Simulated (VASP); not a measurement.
MgO, 2 atoms in the cell. It takes space group Fm-3m (No. 225, cubic). Conventional cell: a = 4.270 Å, b = 4.270 Å, c = 4.270 Å, α = 90.00°, β = 90.00°, γ = 90.00°. Mg (site symmetry m-3m) has 6 O at 2.14 Å within 2.8 Å. Within 2.8 Å of O (site symmetry m-3m) lie 6 Mg at 2.14 Å. 

* Program: VASP 6.6.1
* Task: single point
* Functional: LDA
* Potentials or basis: VASP PAW LDA potentials, release 64 (Mg_sv, O)
* Cutoff: 600 eV
* k mesh: 10 × 10 × 10
* Occupations: gaussian, width 0.05 eV
* Spin: no spin polarisation
* Dipole correction: no
* Further INCAR settings: ALGO = Normal; EDIFF = 1e-06; NBANDS = 15

Potentials or basis: VASP PAW LDA potentials, release 64 (Mg_sv, O).

The run is started by

```console
$ cat potpaw_LDA.64/Mg_sv/POTCAR potpaw_LDA.64/O/POTCAR > POTCAR
$ mpirun -np 1 vasp_std > vasp.out
```

Hardware: 1 thread of Intel(R) Xeon(R) 6975P-C (Granite Rapids), on a shared host.

Task: How long does it take, and how much memory?

Result: Wall time 4.5 s on 1 thread of Intel(R) Xeon(R) 6975P-C (Granite Rapids), on a shared host, peak memory 0.13 GiB. Counts: scf iterations 12, k points 47.

Follow-up:

A setting needs another look in the VASP run above. ENCUT = 600 eV leaves little margin over the default cutoff (ENMAX) of the Mg_sv potential. An incomplete basis shows most in the stress, where it acts as a false pressure (Pulay stress), and so also in a relaxed cell. The usual choice for stresses is about 1.3 times the largest ENMAX.

So the calculation was run again with this line in the INCAR, and nothing else changed:

```
ENCUT = 650
```

|  | first run | second run |
| --- | --- | --- |
| pressure (GPa) | -11.45 | -11.79 |

With the change the pressure falls by 0.34 GPa. As far as this setting goes, the second run's values are the better ones. The other settings and the input cell are as before, and weren't tested.

Both runs used VASP 6.6.1, the later one in a build with local bug fixes that don't change this comparison. The second took 6.5 s on one core of an Intel Xeon 6975P-C, on a shared host.
